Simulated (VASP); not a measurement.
# Vibrations of SnSe2 at several levels of theory, part 2 of 3

How much do the zone-centre frequencies of SnSe2 depend on the functional? The starting structure is a measured crystal structure from the Crystallography Open Database.

VASP 6.6.1.

**2. Modes with LDA (continued)**

Level of this step: LDA; plane waves and PAW (Sn_d, Se) (VASP).

Parts of OUTCAR (step 2):

```text
ion  position               nearest neighbor table
   1  0.000  0.000  0.000-   2 2.70   3 2.70   3 2.70   2 2.70   2 2.70   3 2.70
   2  0.667  0.333  0.732-   1 2.70   1 2.70   1 2.70
   3  0.333  0.667  0.268-   1 2.70   1 2.70   1 2.70

  LATTYP: Found a hexagonal cell.
 ALAT       =     3.8037000948
 C/A-ratio  =     1.5493718596

 Subroutine GETGRP returns: Found 12 space group operations
 (whereof 12 operations were pure point group operations)

The static configuration has the point symmetry D_3d.

 Found     72 irreducible k-points:

   k-points           NKPTS =     72   k-points in BZ     NKDIM =     72   number of bands    NBANDS=     19

   dimension x,y,z NGX =    28 NGY =   28 NGZ =   42
   dimension x,y,z NGXF=    56 NGYF=   56 NGZF=   84

   ENCUT  =  450.0 eV  33.07 Ry    5.75 a.u.   6.58  6.58 10.19*2*pi/ulx,y,z

   NELECT =      26.0000    total number of electrons

 k-points in reciprocal lattice and weights: Automatic mesh
   0.00000000  0.00000000  0.00000000       0.002
   0.10000000  0.00000000  0.00000000       0.010
   0.20000000  0.00000000  0.00000000       0.010
   0.30000000  0.00000000  0.00000000       0.010
   0.40000000  0.00000000  0.00000000       0.010
   0.50000000  0.00000000  0.00000000       0.005
   0.10000000  0.10000000  0.00000000       0.010
   0.20000000  0.10000000  0.00000000       0.020
   0.30000000  0.10000000  0.00000000       0.020
[...]
0.40000000  0.20000000  0.50000000       0.010
   0.30000000  0.30000000  0.50000000       0.010

 average (electrostatic) potential at core
       1-101.8800       2 -59.0830       3 -59.0830

  Total       -0.0013404     -0.0013404      0.0040755     -0.0000000      0.0000000      0.0000000
  in kB       -0.0290839     -0.0290839      0.0884269     -0.0000000      0.0000000      0.0000000
  external PRESSURE =       0.0100864 kB  Pullay stress =       0.0000000 kB

  energy-cutoff  :      450.00
  volume of cell :       73.84
      direct lattice vectors                 reciprocal lattice vectors
     3.803700095  0.000000000  0.000000000     0.262901905  0.151786485  0.000000000
    -1.901850047  3.294100910  0.000000000     0.000000000  0.303572971  0.000000000
     0.000000000  0.000000000  5.893345889     0.000000000  0.000000000  0.169682896

 POSITION                                       TOTAL-FORCE (eV/Angst)
 -----------------------------------------------------------------------------------
      0.00000      0.00000      0.00000        -0.000000      0.000000      0.000000
      1.90185      1.09803      4.31507        -0.000000      0.000000     -0.000663
     -0.00000      2.19607      1.57827         0.000000     -0.000000      0.000663
 -----------------------------------------------------------------------------------
    total drift:                               -0.000000      0.000000      0.000000

 MACROSCOPIC STATIC DIELECTRIC TENSOR (including local field effects in DFT)
 ------------------------------------------------------
          13.906715     0.000000     0.000000
           0.000000    13.906715     0.000000
           0.000000     0.000000    14.583298
 ------------------------------------------------------

 PIEZOELECTRIC TENSOR (including local field effects)  for field in x, y, z        (C/m^2)
          XX          YY          ZZ          XY          YZ          ZX
  --------------------------------------------------------------------------------
  x     0.00000     0.00000     0.00000     0.00000     0.00000     0.00000
  y     0.00000     0.00000     0.00000     0.00000     0.00000     0.00000
  z     0.00000     0.00000     0.00000     0.00000     0.00000     0.00000

 BORN EFFECTIVE CHARGES (including local field effects) (in |e|, cummulative output)
 ---------------------------------------------------------------------------------
 ion    1
    1     5.21688     0.00000     0.00000
    2     0.00000     5.21688     0.00000
    3    -0.00000     0.00000     2.65209
 ion    2
    1    -2.60844     0.00000     0.00000
    2     0.00000    -2.60844     0.00000
    3     0.00000    -0.00000    -1.32605
 ion    3
    1    -2.60844     0.00000     0.00000
    2     0.00000    -2.60844     0.00000
    3     0.00000    -0.00000    -1.32605

 Eigenvectors and eigenvalues of the dynamical matrix
 ----------------------------------------------------

   1 f  =    7.275815 THz    45.715293 2PiTHz  242.695060 cm-1    30.090339 meV
             X         Y         Z           dx          dy          dz
      0.000000  0.000000  0.000000    -0.000000    0.000000   -0.756316
      1.901850  1.098034  4.315072    -0.000000    0.000000    0.462594
     -0.000000  2.196067  1.578274     0.000000   -0.000000    0.462594

   2 f  =    5.429986 THz    34.117605 2PiTHz  181.124820 cm-1    22.456606 meV
             X         Y         Z           dx          dy          dz
      0.000000  0.000000  0.000000    -0.000000    0.000000    0.000000
      1.901850  1.098034  4.315072    -0.000000    0.000000    0.707107
     -0.000000  2.196067  1.578274     0.000000   -0.000000   -0.707107

   3 f  =    4.361771 THz    27.405816 2PiTHz  145.493020 cm-1    18.038827 meV
             X         Y         Z           dx          dy          dz
      0.000000  0.000000  0.000000     0.755879    0.000001   -0.000000
      1.901850  1.098034  4.315072    -0.462951   -0.000000   -0.000000
     -0.000000  2.196067  1.578274    -0.462951   -0.000000   -0.000000

   4 f  =    4.361771 THz    27.405816 2PiTHz  145.493020 cm-1    18.038827 meV
             X         Y         Z           dx          dy          dz
      0.000000  0.000000  0.000000    -0.000001    0.755879   -0.000000
      1.901850  1.098034  4.315072     0.000000   -0.462951   -0.000000
     -0.000000  2.196067  1.578274     0.000000   -0.462951   -0.000000

   5 f  =    3.815050 THz    23.970663 2PiTHz  127.256355 cm-1    15.777770 meV
             X         Y         Z           dx          dy          dz
      0.000000  0.000000  0.000000     0.000000   -0.000000   -0.000000
      1.901850  1.098034  4.315072     0.707107   -0.000003   -0.000000
     -0.000000  2.196067  1.578274    -0.707107    0.000003   -0.000000

   6 f  =    3.815050 THz    23.970663 2PiTHz  127.256355 cm-1    15.777770 meV
             X         Y         Z           dx          dy          dz
      0.000000  0.000000  0.000000     0.000000    0.000000    0.000000
      1.901850  1.098034  4.315072    -0.000003   -0.707107    0.000000
     -0.000000  2.196067  1.578274     0.000003    0.707107    0.000000

   7 f/i=    0.002122 THz     0.013332 2PiTHz    0.070779 cm-1     0.008775 meV
             X         Y         Z           dx          dy          dz
      0.000000  0.000000  0.000000    -0.631292   -0.173544   -0.000000
      1.901850  1.098034  4.315072    -0.515368   -0.141676   -0.000000
     -0.000000  2.196067  1.578274    -0.515368   -0.141676   -0.000000

   8 f/i=    0.002122 THz     0.013332 2PiTHz    0.070779 cm-1     0.008775 meV
             X         Y         Z           dx          dy          dz
      0.000000  0.000000  0.000000    -0.173544    0.631292    0.000000
      1.901850  1.098034  4.315072    -0.141676    0.515368    0.000000
     -0.000000  2.196067  1.578274    -0.141676    0.515368    0.000000

   9 f/i=    0.008402 THz     0.052790 2PiTHz    0.280251 cm-1     0.034747 meV
             X         Y         Z           dx          dy          dz
      0.000000  0.000000  0.000000     0.000000    0.000000   -0.654207
      1.901850  1.098034  4.315072     0.000000    0.000000   -0.534796
     -0.000000  2.196067  1.578274     0.000000    0.000000   -0.534796

 MACROSCOPIC STATIC DIELECTRIC TENSOR IONIC CONTRIBUTION
 ------------------------------------------------------
          12.640133    -0.000000     0.000000
          -0.000000    12.640133     0.000000
           0.000000     0.000000     1.173699
 ------------------------------------------------------

 ELASTIC MODULI CONTR FROM IONIC RELAXATION (kBar)
 Direction    XX          YY          ZZ          XY          YZ          ZX
 --------------------------------------------------------------------------------
 XX        -129.4118   -110.2983   -318.6615      0.0000     41.0175     -0.0000
 YY        -110.2983   -129.4118   -318.6615     -0.0000    -41.0175      0.0000
 ZZ        -318.6615   -318.6615   -847.2330     -0.0000      0.0000      0.0000
 XY           0.0000     -0.0000     -0.0000     -9.5567     -0.0000     53.8470
 YZ          41.0175    -41.0175      0.0000     -0.0000   -176.0477      0.0000
 ZX          -0.0000      0.0000      0.0000     53.8470      0.0000   -303.3985
 --------------------------------------------------------------------------------

 PIEZOELECTRIC TENSOR IONIC CONTR  for field in x, y, z        (C/m^2)
          XX          YY          ZZ          XY          YZ          ZX
  --------------------------------------------------------------------------------
  x     0.00000     0.00000     0.00000     0.00000    -0.00000    -0.00000
  y     0.00000    -0.00000     0.00000    -0.00000    -0.00000     0.00000
  z    -0.00000    -0.00000    -0.00000    -0.00000     0.00000     0.00000
```

Energies printed during the response cycles are not total energies of the cell.

LDA: the zone-centre modes are A2u 242.7, A1g 181.1, Eu 145.5, Eg 127.3 cm⁻¹.

**3. Modes with LDA at the measured cell**

The atoms were first relaxed in the fixed cell, in a run that isn't shown.

INCAR reads:

```
SYSTEM = SnSe2
PREC = Accurate
ENCUT = 450
EDIFF = 1E-08
NELM = 100
ISMEAR = 0
SIGMA = 0.03
LREAL = .FALSE.
ALGO = Normal
GGA = CA
NBANDS = 19
LORBIT = 11
LWAVE = .FALSE.
LCHARG = .FALSE.
KPAR = 4
IBRION = 8
LEPSILON = .TRUE.
LPEAD = .TRUE.
ISIF = 2
```

POSCAR reads:

```
SnSe2
1.0
    3.8108000000      0.0000000000      0.0000000000
   -1.9054000000      3.3002496087      0.0000000000
    0.0000000000      0.0000000000      6.1410000000
Sn Se
1 2
Direct
    0.0000000000      0.0000000000      0.0000000000
    0.6666666667      0.3333333333      0.7427376387
    0.3333333333      0.6666666667      0.2572623613
```

KPOINTS reads:

```
Automatic mesh
0
Gamma
10 10 6
0 0 0
```

The projector-augmented-wave data sets are Sn_d and Se (LDA family, release 64).

Command:

```bash
$ mpirun -np 4 vasp_std
```

Log:

```text
[... set-up lines as in an earlier step ...]
 entering main loop
       N       E                     dE             d eps       ncg     rms          rms(c)
DAV:   1     0.189561646045E+03    0.18956E+03   -0.11450E+04  2778   0.141E+03
DAV:   2     0.670856599331E+01   -0.18285E+03   -0.17752E+03  2996   0.351E+02
DAV:   3    -0.133894439366E+02   -0.20098E+02   -0.19559E+02  3391   0.110E+02
DAV:   4    -0.140588366199E+02   -0.66939E+00   -0.66789E+00  3192   0.211E+01
[...]
DAV:  13    -0.137822908001E+02   -0.74112E-07   -0.29758E-07  3027   0.417E-03    0.153E-03
DAV:  14    -0.137822907866E+02    0.13489E-07   -0.49113E-08  3025   0.129E-03    0.472E-04
DAV:  15    -0.137822907869E+02   -0.34561E-09   -0.47455E-09  1626   0.481E-04
   1 F= -.13782291E+02 E0= -.13782291E+02  d E =-.297155E-23
 Linear response reoptimize wavefunctions to high precision
DAV:   1    -0.137822907871E+02   -0.13870E-09   -0.57369E-10  1860   0.188E-04
DAV:   2    -0.137822907871E+02   -0.18190E-10   -0.12045E-10  1518   0.983E-05
 Linear response to external field (no local field effect), progress :
[...]
RMM:  10    -0.804184135470E-01   -0.59876E-08   -0.11803E-08 24732   0.451E-05    0.291E-06
 first order change of Fermi-energy  -0.42654E-05
 force on displaced ion       2 direction 1 :  -3.351  -0.000   0.000
 Born effective charge ion    2 direction 1 :  -2.551  -0.001  -0.000
 Linear response progress:
  Degree of freedom:   4/  4
       N       E                     dE             d eps       ncg     rms          rms(c)
RMM:   1    -0.100205023418E+00   -0.10021E+00    0.64717E-02  6101   0.153E+00
RMM:   2    -0.982054096868E-01    0.19996E-02   -0.22177E-03  4864   0.255E-01    0.942E-02
RMM:   3    -0.980541150168E-01    0.15129E-03   -0.24945E-04  5228   0.806E-02    0.442E-02
RMM:   4    -0.980342064598E-01    0.19909E-04   -0.46709E-05  5306   0.401E-02    0.202E-02
[...]
RMM:  10    -0.980428911539E-01    0.75575E-07   -0.65374E-08  5777   0.872E-05    0.103E-05
RMM:  11    -0.980428974476E-01   -0.62938E-08   -0.14273E-07  5720   0.413E-05    0.440E-06
RMM:  12    -0.980429059830E-01   -0.85354E-08   -0.51450E-08  5562   0.302E-05    0.817E-07
 first order change of Fermi-energy  -0.65478E+00
 force on displaced ion       2 direction 3 :   0.000  -0.000  -8.387
 Born effective charge ion    2 direction 3 :   0.000   0.000  -1.083
 Born effective charges drift removed
 Linear response finished
```

The job ended after 9.6 min (4 MPI ranks of Intel Xeon Platinum 8375C at 2.90GHz (Ice Lake), shared host; peak memory 3.6 GiB).

OUTCAR, selected parts (step 3):

```text
  Total       -0.4489764     -0.4489764     -0.5063206      0.0000000      0.0000000     -0.0000000
  in kB       -9.3139099     -9.3139099    -10.5035023      0.0000000      0.0000000     -0.0000000
  external PRESSURE =      -9.7104407 kB  Pullay stress =       0.0000000 kB

 POSITION                                       TOTAL-FORCE (eV/Angst)
 -----------------------------------------------------------------------------------
      0.00000      0.00000      0.00000         0.000000      0.000000      0.000000
      1.90540      1.10008      4.56115        -0.000000     -0.000000     -0.000104
     -0.00000      2.20017      1.57985        -0.000000      0.000000      0.000104
 -----------------------------------------------------------------------------------
    total drift:                                0.000000      0.000000     -0.000000

 MACROSCOPIC STATIC DIELECTRIC TENSOR (including local field effects in DFT)
 ------------------------------------------------------
          12.565452    -0.000000     0.000000
          -0.000000    12.565452     0.000000
           0.000000     0.000000    10.994217
 ------------------------------------------------------

 MACROSCOPIC STATIC DIELECTRIC TENSOR IONIC CONTRIBUTION
 ------------------------------------------------------
          11.807899     0.000000    -0.000000
           0.000000    11.807899    -0.000000
          -0.000000    -0.000000     0.733970
 ------------------------------------------------------

[... 1 part as in an earlier step ...]

[... 1 further part left out ...]
```

With LDA at the measured cell the modes are A2u 243.6, A1g 179.6, Eu 144.1, Eg 119.1 cm⁻¹; the largest shift is -8.2 cm⁻¹, in Eg, from LDA.

**4. Modes with PBEsol**

PBEsol restores the gradient expansion of exchange and is tuned for the cells of solids. The cell comes from a relaxation at this level, not shown (77.73 Å³).

Changes to INCAR since step 3:

```diff
@@ -9,3 +9,3 @@
 ALGO = Normal
-GGA = CA
+GGA = PS
 NBANDS = 19
```

POSCAR reads:

```
SnSe2
1.0
    3.8199725981      0.0000000000      0.0000000000
   -1.9099862991      3.3081933117      0.0000000000
    0.0000000000      0.0000000000      6.1509153886
Sn Se
1 2
Direct
    0.0000000000      0.0000000000      0.0000000000
    0.6666666667      0.3333333333      0.7418174023
    0.3333333333      0.6666666667      0.2581825977
```

KPOINTS is that of step 3.

Potentials, in the order of the species: Sn_d and Se (PBE family, release 64).

Command:

```bash
$ mpirun -np 4 vasp_std
```

Log:

```text
[banner, memory and clock lines left out]
running    4 mpi-ranks, on    1 nodes
[...]
|                                                                             |
|               ----> ADVICE to this user running VASP <----                  |
|                                                                             |
|     You enforced a specific xc type in the INCAR file but a different       |
|     [... a line on the potential file left out ...]
|     I HOPE YOU KNOW WHAT YOU ARE DOING!                                     |
|                                                                             |

 LDA part: xc-table for (Slater+PW92), standard interpolation
 POSCAR, INCAR and KPOINTS ok, starting setup
[...]
entering main loop
       N       E                     dE             d eps       ncg     rms          rms(c)
DAV:   1     0.189458653602E+03    0.18946E+03   -0.11316E+04  2805   0.141E+03
DAV:   2     0.781133053770E+01   -0.18165E+03   -0.17594E+03  2941   0.361E+02
[...]
force on displaced ion       2 direction 1 :  -3.341   0.000   0.000
 Born effective charge ion    2 direction 1 :  -2.553  -0.001  -0.000
 Linear response progress:
  Degree of freedom:   4/  4
       N       E                     dE             d eps       ncg     rms          rms(c)
RMM:   1    -0.995180571058E-01   -0.99518E-01    0.68154E-02  6077   0.152E+00
RMM:   2    -0.976692751540E-01    0.18488E-02   -0.22150E-03  4882   0.253E-01    0.913E-02
RMM:   3    -0.975246552035E-01    0.14462E-03   -0.25839E-04  5230   0.799E-02    0.431E-02
RMM:   4    -0.975119012638E-01    0.12754E-04   -0.45543E-05  5307   0.395E-02    0.199E-02
RMM:   5    -0.975290318215E-01   -0.17131E-04   -0.16036E-05  5233   0.222E-02    0.585E-03
RMM:   6    -0.975281450915E-01    0.88673E-06   -0.12291E-06  5303   0.651E-03    0.138E-03
RMM:   7    -0.975288424462E-01   -0.69735E-06   -0.58683E-08  5386   0.157E-03    0.486E-04
RMM:   8    -0.975290010211E-01   -0.15857E-06   -0.21897E-08  5114   0.688E-04    0.123E-04
RMM:   9    -0.975289920914E-01    0.89298E-08    0.38407E-09  5204   0.279E-04    0.549E-05
 first order change of Fermi-energy   0.83631E+00
 force on displaced ion       2 direction 3 :  -0.000  -0.000  -8.414
 Born effective charge ion    2 direction 3 :  -0.000   0.000  -1.083
 Born effective charges drift removed
 Linear response finished
```

Elapsed: 11 min, on 4 MPI ranks; peak memory 3.9 GiB; 43 min of CPU time.

Parts of OUTCAR (step 4):

```text
  Total        0.0010316      0.0010316     -0.0015209     -0.0000000      0.0000000     -0.0000000
  in kB        0.0212626      0.0212626     -0.0313494     -0.0000000      0.0000000     -0.0000000
  external PRESSURE =       0.0037253 kB  Pullay stress =       0.0000000 kB

 POSITION                                       TOTAL-FORCE (eV/Angst)
 -----------------------------------------------------------------------------------
      0.00000      0.00000      0.00000         0.000000      0.000000      0.000000
      1.90999      1.10273      4.56286        -0.000000      0.000000      0.000002
     -0.00000      2.20546      1.58806         0.000000      0.000000     -0.000002
 -----------------------------------------------------------------------------------
    total drift:                               -0.000000      0.000000     -0.000000

 MACROSCOPIC STATIC DIELECTRIC TENSOR (including local field effects in DFT)
 ------------------------------------------------------
          12.398247    -0.000000     0.000000
          -0.000000    12.398247    -0.000000
          -0.000000     0.000000    10.753345
 ------------------------------------------------------

 MACROSCOPIC STATIC DIELECTRIC TENSOR IONIC CONTRIBUTION
 ------------------------------------------------------
          11.716074    -0.000000    -0.000000
          -0.000000    11.716074    -0.000000
          -0.000000    -0.000000     0.726177
 ------------------------------------------------------

[... 1 part as in an earlier step ...]

[... 1 further part left out ...]
```

With PBEsol the modes are A2u 244.2, A1g 179.9, Eu 144.3, Eg 118.7 cm⁻¹; the largest shift is -8.6 cm⁻¹, in Eg, from LDA.

**Going back: too coarse a k mesh for the dielectric tensor**

The dielectric tensor of the phonon run of SnSe2 at LDA with a 10×10×6 mesh, ENCUT = 450, PREC = Accurate, EDIFF = 1e-08 and 24.61 Å³ of cell an atom comes from a 10×10×6 mesh. It converges far more slowly with the k mesh than the energy does, because the transitions with the least energy weigh most and often lie in a small part of the zone. VASP doesn't warn of that, so only denser meshes can show it.

The rerun has a denser mesh (without the modes, to save time). Changes to INCAR:

```diff
-KPAR = 4
+KPAR = 1
-IBRION = 8
```

KPOINTS:

```
Automatic mesh
0
Gamma
20 20 12
0 0 0
```

VASP rounds the bands to 32 for these ranks. The runs of the test:

| run | k mesh | ε∞ xx | ε∞ zz | Born charge zz of the first Sn (e) | Born charge zz of the first Se (e) | wall time |
| --- | --- | --- | --- | --- | --- | --- |
| first run | 10×10×6 | 13.907 | 14.583 | 2.652 | -1.326 | 9.7 min |
| the same again | 10×10×6 | 13.907 | 14.583 | 2.652 | -1.326 | 3.7 min |
| test | 15×15×9 | 14.150 | 14.937 | 2.666 | -1.333 | 4 min |
| rerun | 20×20×12 | 14.196 | 15.015 | 2.668 | -1.334 | 13 min |

The last two rows agree within 0.078 in ε∞ and 0.003 e, so these results are converged in this setting to about that. The first run was on 4 MPI ranks of Intel Xeon Platinum 8375C at 2.90GHz (Ice Lake), shared host. The new runs used another build of VASP 6.6.1, on 16 MPI ranks of AMD EPYC (Zen 3) in a virtual machine, shared host.

The same test was made on these other runs of the study:

| run | quantity | first | rerun | wall time, on various hosts |
| --- | --- | --- | --- | --- |
| LDA phonon run, first cell vector 3.811 Å (step 3), rerun on 20×20×12 | ε∞ xx | 12.565 | 12.799 | 9.6 min (4 ranks) → 6.9 min (16 ranks) |
|  | ε∞ zz | 10.994 | 11.198 |  |
| PBEsol phonon run, first cell vector 3.820 Å (step 4), rerun on 20×20×12 | ε∞ xx | 12.398 | 12.609 | 11 min (4 ranks) → 17 min (16 ranks) |
|  | ε∞ zz | 10.753 | 10.938 |  |

ε∞ xx goes from 13.907 to 14.196 (+2.1 %) and ε∞ zz goes from 14.583 to 15.015 (+3.0 %). The new values replace the first ones. Whatever else rests on the first run is still printed as it gave it, and may be off too.

(Continued in part 3 of 3.)

[Lines on the potential files, build, host, timing and source positions are cut from VASP's logs without a mark.]

[Logs are printed without paths, hosts, clocks, repeated set-up lines and the standing remarks that a program may print on its own settings, such as how far it seeks lower states.]

[Hosts, paths, dates, database ids (printed as entryN), source tags and the programs' standing remarks are cut or masked in the printed files.]
